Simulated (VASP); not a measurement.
ZrO2: G0W0 quasiparticle levels with PBE

ZrO2:

```
CELL_PARAMETERS angstrom
0.00000 2.53568 2.53568
2.53568 0.00000 2.53568
2.53568 2.53568 0.00000
ATOMIC_POSITIONS crystal
Zr 0.00000 0.00000 0.00000
O 0.25000 0.25000 0.25000
O 0.75000 0.75000 0.75000
```

```
Program                         : VASP 6.6.1
Task                            : G0W0 quasiparticle levels
Functional                      : PBE
Potentials or basis             : VASP PAW PBE potentials, release 64 (Zr_sv_GW, O_GW)
Cutoff                          : 500 eV
k mesh                          : 2 × 2 × 2
Occupations                     : gaussian, width 0.01 eV
Spin                            : no spin polarisation
Dipole correction               : no
GW scheme                       : G0W0
GW iterations                   : 1
Cutoff of the response function : 200
Frequency points                : 48
Empty bands                     : 625
Further INCAR settings          : ALGO = EVGW0; EDIFF = 1e-08; NBANDS = 637
```

```yaml
Band_gap_on_the_k_mesh_mean-field_level: 3.11 eV, indirect (least direct gap 3.63 eV)
Quasiparticle_gap: 4.40 eV
Least_direct_quasiparticle_gap: 4.83 eV
```

Mean-field levels at points of the mesh, in eV from the valence-band top:
| k point | band 10 | band 11 | band 12 | band 13 | band 14 | band 15 |
| --- | --- | --- | --- | --- | --- | --- |
| (0.00, 0.00, 0.00) | -0.55 | -0.55 | -0.55 | 3.11 | 3.11 | 6.52 |
| (0.50, 0.00, 0.00) | -2.53 | -1.68 | -1.68 | 3.76 | 3.76 | 5.90 |
| (0.50, 0.50, 0.00) | -1.59 | -1.59 | 0.00 | 3.63 | 4.50 | 5.66 |

Wall time 71 s on 1 thread of AMD EPYC 9R45 96-Core Processor (Zen 5) (shared host), peak memory 0.25 GiB.

Caveat: the k points lie up to 1.07 Å⁻¹ apart; screening cutoff and mesh are small and nothing is extrapolated, so the quasiparticle values aren't converged. A k mesh can miss the band edges.

Checking the settings:

There is a fault in the input of the VASP run above. The frequency grid, with NOMEGA = 48 and OMEGAMAX left to VASP, is too coarse. By default VASP stretches the grid to reach the deepest valence level, and Zr_sv_GW holds deep semicore states, so few points are left for the transitions near the gap.

The run was repeated with these lines in the INCAR, all else as before:

```
NOMEGA = 96
OMEGAMAX = 30
```

A third run, with NOMEGA = 192, tests whether that is enough.

|  | first run | second run | third run |
| --- | --- | --- | --- |
| quasiparticle gap (eV) | 4.40 | 4.33 | 4.38 |
| least direct quasiparticle gap (eV) | 4.83 | 4.75 | 4.78 |

The gap is not yet settled: the two finer grids differ by 0.05 eV. VASP's default broadening (CSHIFT) shrinks with the grid's spacing, so finer grids also sharpen the poles, and the three values, 4.33 to 4.40 eV, show the uncertainty from this source. The k mesh, the bands and the response cutoff are unchanged, so this says nothing about their convergence.

All runs used VASP 6.6.1, the later ones in a build with local bug fixes that don't change this comparison. The second took 56 s on one core of an Intel Xeon 6975P-C, on a shared host.

Launch command:

```sh
cat potpaw_PBE.64/Zr_sv_GW/POTCAR potpaw_PBE.64/O_GW/POTCAR > POTCAR
cp INCAR.step1 INCAR
mpirun -np 1 vasp_std > vasp.out
cp INCAR.step2 INCAR
mpirun -np 1 vasp_std > vasp.out
cp INCAR.step3 INCAR
mpirun -np 1 vasp_std > vasp.out
```
